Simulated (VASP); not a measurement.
# GaAs (I-4m2) in VASP: dielectric tensor with r2SCAN

Aim: the dielectric tensor of GaAs with r2SCAN.

All numbers are computed with VASP 6.6.1; they aren't measurements. Logs are shortened: lines on timing, memory, paths and dates and some standing lists are left out, and cuts for length are marked.

### 1 The cell of the first run

Symmetry: I-4m2, No. 119, tetragonal system. The conventional cell has a = 3.926 Å, b = 3.926 Å, c = 5.762 Å, α = 90.00°, β = 90.00°, γ = 90.00°. Ga (site symmetry -4m2) has 4 As at 2.44 Å within 3.2 Å. As (site symmetry -4m2) has 4 Ga at 2.44 Å within 3.2 Å.

### 2 Dielectric tensor, r2SCAN (epitaxial xy strain -2.0%)

The input, INCAR:

```
PREC = Accurate
ENCUT = 440
EDIFF = 1E-8
ISMEAR = 0
SIGMA = 0.01
LREAL = False
LASPH = True
NELM = 120
ALGO = Normal
ISIF = 2
LWAVE = False
LCHARG = False
METAGGA = R2SCAN
LMIXTAU = True
LCALCEPS = True
GGA_COMPAT = False
```

The input, KPOINTS:

```
regular mesh
0
Gamma
  6 6 6
```

The input, POSCAR:

```
GaAs
1.0
    0.0000000000      2.7764233935      2.8810310456
    2.7764233935      0.0000000000      2.8810310456
    2.7764233935      2.7764233935      0.0000000000
Ga As
1 1
Direct
    0.0000000000      0.0000000000      0.0000000000
    0.2500000000      0.2500000000      0.2500000000
```

Potentials or basis: VASP PAW PBE potentials, release 64 (Ga_d, As_d).

Started as:

```console
$ cat potpaw_PBE.64/Ga_d/POTCAR potpaw_PBE.64/As_d/POTCAR > POTCAR
$ mpirun -np 1 vasp_std > vasp.out
```

OUTCAR:

```text
PREC = Accurate
   ENCUT = 440
   EDIFF = 1E-8
   ISMEAR = 0
   LREAL = False
   LASPH = True
   NELM = 120
   ISIF = 2
   METAGGA = R2SCAN

 ion  position               nearest neighbor table
   1  0.000  0.000  0.000-   2 2.44   2 2.44   2 2.44   2 2.44
   2  0.250  0.250  0.250-   1 2.44   1 2.44   1 2.44   1 2.44

  LATTYP: Found a body centered tetragonal cell.
 ALAT       =     3.9264556180
 C/A-ratio  =     1.4674970640

  Lattice vectors:

 A1 = (  -2.7764233935,   0.0000000000,   2.8810310456)
 A2 = (   2.7764233935,   0.0000000000,   2.8810310456)
 A3 = (   0.0000000000,   2.7764233935,  -2.8810310456)

Analysis of symmetry for initial positions (statically):
=====================================================================
 Subroutine PRICEL returns:
 Original cell was already a primitive cell.

 Routine SETGRP: Setting up the symmetry group for a
 body centered tetragonal supercell.

 Subroutine GETGRP returns: Found  8 space group operations
 (whereof  8 operations were pure point group operations)
 out of a pool of 16 trial point group operations.

The static configuration has the point symmetry D_2d.

Analysis of symmetry for dynamics (positions and initial velocities):
=====================================================================
 Subroutine PRICEL returns:
 Original cell was already a primitive cell.

 Routine SETGRP: Setting up the symmetry group for a
 body centered tetragonal supercell.

 Subroutine GETGRP returns: Found  8 space group operations
 (whereof  8 operations were pure point group operations)
 out of a pool of 16 trial point group operations.

The dynamic configuration has the point symmetry D_2d.

 Subroutine INISYM returns: Found  8 space group operations
 (whereof  8 operations are pure point group operations),
 and found     1 'primitive' translations

----------------------------------------------------------------------------------------

                                     Primitive cell

  volume of cell :      44.4170

  direct lattice vectors                    reciprocal lattice vectors
     0.000000000  2.776423394  2.881031046    -0.180087807  0.180087807  0.173548980
     2.776423394  0.000000000  2.881031046     0.180087807 -0.180087807  0.173548980
     2.776423394  2.776423394  0.000000000     0.180087807  0.180087807 -0.173548980

  length of vectors
     4.001108190  4.001108190  3.926455618     0.308192286  0.308192286  0.308192286

  position of ions in fractional coordinates (direct lattice)
     0.000000000  0.000000000  0.000000000
     0.250000000  0.250000000  0.250000000

  ion indices of the primitive-cell ions
   primitive index   ion index
                 1           1
                 2           2

----------------------------------------------------------------------------------------

 KPOINTS: regular mesh

Automatic generation of k-mesh.
 Grid dimensions read from file:
 generate k-points for:    6    6    6

 Generating k-lattice:

  Cartesian coordinates                     Fractional coordinates (reciprocal lattice)
    -0.030014634  0.030014634  0.028924830     0.166666667  0.000000000  0.000000000
     0.030014634 -0.030014634  0.028924830     0.000000000  0.166666667  0.000000000
     0.030014634  0.030014634 -0.028924830     0.000000000  0.000000000  0.166666667

  Length of vectors
     0.051365381  0.051365381  0.051365381

  Shift w.r.t. Gamma in fractional coordinates (k-lattice)
     0.000000000  0.000000000  0.000000000

 Subroutine IBZKPT returns following result:
 ===========================================

 Found     30 irreducible k-points:

 Following reciprocal coordinates:
            Coordinates               Weight
  0.000000  0.000000  0.000000      1.000000
  0.166667  0.000000  0.000000      8.000000
  0.333333  0.000000  0.000000      8.000000
  0.500000  0.000000  0.000000      4.000000
  0.166667  0.166667  0.000000      2.000000
  0.333333  0.166667  0.000000      8.000000
[... 16 lines left out ...]
  0.333333  0.000000  0.333333      4.000000
  0.500000 -0.000000  0.333333     16.000000
 [... further k-points ...]
   k-points           NKPTS =     30   k-points in BZ     NKDIM =     30   number of bands    NBANDS=     18
   number of dos      NEDOS =    301   number of ions     NIONS =      2
   total plane-waves  NPLWV =  21952
   dimension x,y,z NGX =    28 NGY =   28 NGZ =   28
   dimension x,y,z NGXF=    56 NGYF=   56 NGZF=   56
   ions per type =               1   1
   NGX,Y,Z   is equivalent  to a cutoff of  11.63, 11.63, 11.86 a.u.
   NGXF,Y,Z  is equivalent  to a cutoff of  23.27, 23.27, 23.71 a.u.
 SYSTEM =  unknown system
   PREC   = accura    normal or accurate (medium, high low for compatibility)
   ISTART =      0    job   : 0-new  1-cont  2-samecut
   ICHARG =      2    charge: 1-file 2-atom 10-const
   ISPIN  =      1    spin polarized calculation?
   LNONCOLLINEAR =      F non collinear calculations
   LSORBIT =      F    spin-orbit coupling
   LASPH  =      T    aspherical Exc in radial PAW
   ENCUT  =  440.0 eV  32.34 Ry    5.69 a.u.   6.84  6.84  6.72*2*pi/ulx,y,z
   NELM   =    120;   NELMIN=  2; NELMDL= -5     # of ELM steps
   EDIFF  = 0.1E-07   stopping-criterion for ELM
   LREAL  =      F    real-space projection
   EDIFFG = 0.1E-06   stopping-criterion for IOM
   NSW    =      0    number of steps for IOM
   IBRION =     -1    ionic relax: 0-MD 1-quasi-New 2-CG
   NFREE  =      0    steps in history (QN), initial steepest desc. (CG)
   ISIF   =      2    stress and relaxation
   ISYM   =      2    0-nonsym 1-usesym 2-fastsym
   POTIM  = 0.5000    time-step for ionic-motion
   TEBEG  =    0.0;   TEEND  =   0.0 temperature during run
   PSTRESS=    0.0 pullay stress
   NELECT =      28.0000    total number of electrons
   NUPDOWN=      -1.0000    fix difference up-down
   EMIN   =  10.00;   EMAX   =-10.00  energy-range for DOS
   EFERMI =   0.00;   METHOD = LEGACY
   ISMEAR =     0;   SIGMA  =   0.01  broadening in eV -4-tet -1-fermi 0-gaus
   EFERMI_NEDOS =   21; number of points for ismear=-14 and -15
   IALGO  =     38    algorithm
   IMIX   =      4    mixing-type and parameters
     AMIX     =   0.40;   BMIX     =  1.00
     AMIX_MAG =   1.60;   BMIX_MAG =  1.00
  volume/ion in A,a.u.               =      22.21       149.87
  Fermi-wavevector in a.u.,A,eV,Ry     =   1.403711  2.652629 26.808985  1.970405
  Thomas-Fermi vector in A             =   2.526346
   LORBIT       =      0    0 simple, 1 ext, 2 COOP (PROOUT), +10 PAW based schemes
   METAGGA = R2SCAN    functional components
   LHFCALC =     F    Hartree Fock is set to
   AEXX    =    0.0000 exact exchange contribution
   IVDW    =     0    specifies the selected vdW correction
   LEPSILON=     F    determine dielectric tensor
   LRPA    =     F    only Hartree local field effects (RPA)
   LRPA       =     F
 non-spin polarized calculation
 Gauss-broadening in eV      SIGMA  =   0.01
  energy-cutoff  :      440.00
  volume of cell :       44.42
 maximum number of plane-waves:       950
   NGX = 13   NGY = 13   NGZ = 13

 number of electron      28.0000007 magnetization

 Free energy of the ion-electron system (eV)
  ---------------------------------------------------
  ext. energy  EPLUGINS =         0.00000000
  ---------------------------------------------------
  free energy    TOTEN  =       -27.01856612 eV

  energy without entropy =      -27.01856612  energy(sigma->0) =      -27.01856612

 E-fermi :   3.2348     XC(G=0): -10.8835

 val. band max:        3.1179423491   @ k =   0.0000   0.0000   0.0000
 cond. band min:   10000.0000000000   @ k =   0.0000   0.0000   0.0000
 fundamental gap:   9996.8820576509
 Fermi energy:         3.2348228160

 k-point     1 :       0.0000    0.0000    0.0000
  band No.  band energies     occupation
      1     -32.8446      2.00000
      2     -32.8434      2.00000
      3     -32.8396      2.00000
      4     -32.8312      2.00000
      5     -32.8257      2.00000
      6     -12.2459      2.00000
[... 10 lines left out ...]
     17   10000.0000      0.00000
     18   10000.0000      0.00000
[... 463 lines left out ...]
 k-point    24 :       0.5000   -0.0000    0.3333
  band No.  band energies     occupation
      1     -32.8448      2.00000
      2     -32.8422      2.00000
      3     -32.8373      2.00000
      4     -32.8304      2.00000
      5     -32.8260      2.00000
      6     -12.3574      2.00000
[... 10 lines left out ...]
     17   10000.0000      0.00000
     18   10000.0000      0.00000

 [... further k-points ...]

------------------------ aborting loop because EDIFF is reached ----------------------------------------

            Ionic dipole moment: p[ion]=(    20.82318    20.82318    21.60773 ) |e| Angst

 Total electronic dipole moment: p[elc]=(    -2.75602    -2.75602    -2.83542 ) |e| Angst

 MACROSCOPIC STATIC DIELECTRIC TENSOR (including local field effects)
 ------------------------------------------------------
          10.694347     0.000000     0.000000
           0.000000    10.694347     0.000000
           0.000000     0.000000    10.985471
 ------------------------------------------------------

 PIEZOELECTRIC TENSOR (including local field effects) (e Angst)
          XX          YY          ZZ          XY          YZ          ZX
  --------------------------------------------------------------------------------
  x     0.00000     0.00000     0.00000    -0.00000    -2.28822     0.00000
  y     0.00000     0.00000     0.00000    -0.00000     0.00000    -2.28826
  z     0.00000     0.00000     0.00000    -2.11300     0.00000     0.00000

 PIEZOELECTRIC TENSOR (including local field effects) (C/m^2)
          XX          YY          ZZ          XY          YZ          ZX
  --------------------------------------------------------------------------------
  x     0.00000     0.00000     0.00000    -0.00000    -0.82539     0.00000
  y     0.00000     0.00000     0.00000    -0.00000     0.00000    -0.82540
  z     0.00000     0.00000     0.00000    -0.76219     0.00000     0.00000

 BORN EFFECTIVE CHARGES (including local field effects) (in |e|, cummulative output)
 ---------------------------------------------------------------------------------
 ion    1
    1     2.05631     0.00000    -0.00000
    2     0.00000     2.05631    -0.00000
    3     0.00000     0.00000     2.24248
 ion    2
    1    -2.05631    -0.00000     0.00000
    2     0.00000    -2.05631     0.00000
    3     0.00000     0.00000    -2.24248

  FORCE on cell =-STRESS in cart. coord.  units (eV):
  Direction    XX          YY          ZZ          XY          YZ          ZX
  --------------------------------------------------------------------------------------
  -------------------------------------------------------------------------------------
  Total        0.7340123      0.7340123     -0.0120715      0.0000000     -0.0000000      0.0000000
  in kB       26.4767439     26.4767439     -0.4354330      0.0000000     -0.0000000      0.0000000
  external PRESSURE =      17.5060183 kB  Pullay stress =       0.0000000 kB

 VOLUME and BASIS-vectors are now :
 -----------------------------------------------------------------------------
  energy-cutoff  :      440.00
  volume of cell :       44.42
      direct lattice vectors                 reciprocal lattice vectors
     0.000000000  2.776423394  2.881031046    -0.180087807  0.180087807  0.173548980
     2.776423394  0.000000000  2.881031046     0.180087807 -0.180087807  0.173548980
     2.776423394  2.776423394  0.000000000     0.180087807  0.180087807 -0.173548980

 POSITION                                       TOTAL-FORCE (eV/Angst)
 -----------------------------------------------------------------------------------
      0.00000      0.00000      0.00000        -0.000000     -0.000000      0.000000
      1.38821      1.38821      1.44052         0.000000      0.000000     -0.000000
 -----------------------------------------------------------------------------------
    total drift:                               -0.000005     -0.000005      0.000001

  FREE ENERGIE OF THE ION-ELECTRON SYSTEM (eV)
  ---------------------------------------------------
  free  energy   TOTEN  =       -27.0185661176 eV

  energy  without entropy=      -27.0185661176  energy(sigma->0) =      -27.01856612
```

Wall time 77 min (1 thread of Intel Xeon Platinum 8375C at 2.90GHz (Ice Lake), shared host); peak memory 0.4 GiB.

What came out:

```
Band gap on the k mesh                  : 1.03 eV
Electronic dielectric tensor (diagonal) : 10.69, 10.69, 10.99
Born charges (mean of the diagonal)     : Ga +2.12; As -2.12 e
```

Levels at points of the mesh, in eV from the valence-band top:
```
           k point  band 12  band 13  band 14  band 15  band 16  band 17
(0.00, 0.00, 0.00)    -0.24     0.00     0.00     1.03     3.94     3.94
(0.50, 0.00, 0.00)    -6.99    -1.45    -1.13     1.30     4.82     5.05
(0.50, 0.50, 0.00)    -7.31    -2.74    -2.74     1.82     2.11    10.91
(0.50, 0.00, 0.50)    -7.07    -3.01    -2.99     1.56     1.74    10.73
```

Electronic dielectric tensor:
```
10.69  0.00  0.00
 0.00 10.69  0.00
 0.00  0.00 10.99
```

Born effective charge tensors (e):
atom 1, Ga
```
2.06 0.00 0.00
0.00 2.06 0.00
0.00 0.00 2.24
```
atom 2, As
```
-2.06  0.00  0.00
 0.00 -2.06  0.00
 0.00  0.00 -2.24
```

Dipole moments of the cell (e·Å, modulo the quantum; the electronic one includes what the last applied field induces): ionic 20.823, 20.823, 21.608; electronic -2.756, -2.756, -2.835

Caveat: the cell differs from its parent crystal (epitaxial xy strain -2.0%); the PAW data sets were made with another functional, which shifts forces and pressure a little.

Where the log of VASP gives a gap of about 10000 eV, its empty bands hold a placeholder energy. The results here don't use that gap.

Refining the calculation:

There is a warning in the output of the VASP run above:

```
One or more components of EFIELD_PEAD are too large for comfort. In
all probability, you are too near to the onset of Zener tunneling.
Possible SOLUTIONS:
) Choose a smaller electric field.
) Use a less dense grid of k-points.
```

The finite field is too strong for this gap and k mesh. Near the onset of Zener tunnelling the polarised state is no longer stable, and the response needn't be linear. A weaker field also needs a tight EDIFF, as the signal shrinks with it.

So the calculation was run again with this line in the INCAR, all else as before:

```
EFIELD_PEAD = 0.002 0.002 0.002
```

The warning no longer appears.

|  | first run | second run |
| --- | --- | --- |
| electronic dielectric constant, mean of the diagonal | 10.79 | 10.62 |
| largest Born charge in size, mean of the diagonal (e) | 2.12 | 2.11 |

With the change the dielectric constant falls by 0.17 (1.6 %). The weaker field's signal is nearer the noise of the electronic convergence, so the difference is a guide to the uncertainty rather than a correction.

Both runs used VASP 6.6.1, the later one in a build with local bug fixes that don't change this comparison. The second took 17 min on one core of an Intel Xeon 6975P-C, on a shared host.
